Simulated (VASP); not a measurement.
The system is HfGe.

```
Hf Ge
1.0
     7.21620    0.02532   -0.05490
     0.01434    4.01285    0.00168
    -0.04214    0.00228    5.29708
Hf Ge
4 4
Direct
  0.32388 0.22873 0.64172
  0.68251 0.73472 0.36805
  0.18280 0.74976 0.14454
  0.82066 0.24641 0.86289
  0.95121 0.23829 0.34452
  0.05833 0.74162 0.67632
  0.45897 0.24178 0.15557
  0.54365 0.74365 0.83377
```

The cell was built by a generator and needn't be a form met in nature.

| Property | Result |
| --- | --- |
| Program | VASP 6.6.1 |
| Task | relaxation of cell and atoms |
| Functional | PBE |
| Potentials or basis | VASP PAW PBE potentials, release 64 (Hf_pv, Ge_d) |
| Cutoff | 520 eV |
| k mesh | 4 × 6 × 4 |
| Occupations | gaussian, width 0.15 eV |
| Spin | no spin polarisation |

At the start: pressure -3.8 GPa; volume 19.17 Å³/atom.

Question: Where does the relaxation end?

Answer: Over 19 steps the energy falls by 31.7 meV/atom and the volume is 18.45 Å³/atom (-3.7 %); space group Pnma (No. 62, to 0.05 Å).

The path:
```
step  energy change (eV)  largest force (eV/Å)  pressure (GPa)  volume (Å³)
   1              0.0000                0.8133           -3.82       153.38
   2             -0.1454                0.4479            4.62       143.37
   3             -0.1936                0.5003            1.55       146.57
   4             -0.2308                0.2992           -0.54       148.68
   5             -0.2310                0.2915           -0.39       148.54
   6             -0.2441                0.1782           -0.28       148.11
   7             -0.2465                0.1833            0.08       147.70
   8             -0.2468                0.1601            0.02       147.80
   9             -0.2503                0.1202            0.41       147.72
  10             -0.2512                0.1002           -0.06       147.67
  11             -0.2513                0.0925            0.14       147.65
  12             -0.2529                0.0479           -0.22       148.03
  13             -0.2530                0.0425           -0.28       148.09
  14             -0.2535                0.0479            0.25       147.55
  15             -0.2536                0.0449           -0.10       147.72
  16             -0.2536                0.0430            0.19       147.66
  17             -0.2536                0.0455           -0.03       147.69
  18             -0.2536                0.0430            0.02       147.68
  19             -0.2539                0.0119            0.08       147.64
```

Final structure:
```
Hf Ge
1.0
     6.99313   -0.00007    0.00104
     0.00016    3.94308   -0.00032
     0.00032   -0.00046    5.35422
Hf Ge
4 4
Cartesian
  2.2681 0.9497 3.4207
  4.7639 2.9196 1.9689
  1.2677 2.9194 0.7445
  5.7638 0.9485 4.6486
  6.6805 0.9486 1.8513
  0.3522 2.9204 3.5436
  3.1838 0.9483 0.8652
  3.8484 2.9198 4.5237
```

Time and hardware: the PBE cell relaxation behind this (8 atoms in its input) took 4.9 min of wall time on 4 MPI ranks of Intel Xeon 6975P-C (Granite Rapids). The command was `mpirun -np 4 vasp_std > vasp.out`. The host was shared with other jobs.

A second look at the settings:

There is a warning in the output of the VASP run above:

```
You have a (more or less) 'small supercell' and for smaller cells
it is recommended to use the reciprocal-space projection scheme!
The real-space optimization is not efficient for small cells and it
is also less accurate ...
Therefore, set LREAL=.FALSE. in the INCAR file.
```

LREAL = Auto evaluates the projectors on a real-space grid. That approximation is meant to save time in large cells, and LREAL = .FALSE. avoids its error.

So the calculation was run again with this line in the INCAR, and nothing else changed:

```
LREAL = .FALSE.
```

The warning no longer appears.

|  | first run | second run |
| --- | --- | --- |
| relaxed volume per atom (Å³) | 18.45 | 18.45 |
| relaxed length of the first cell vector (Å) | 6.993 | 6.992 |
| relaxed length of the second cell vector (Å) | 3.943 | 3.944 |
| relaxed length of the third cell vector (Å) | 5.354 | 5.353 |

Here the values hardly move, which could only be known by checking.

Both runs used VASP 6.6.1, the later one in a build with local bug fixes. The second took 32 min on one core of an Intel Xeon Platinum 8259CL, on a shared host.
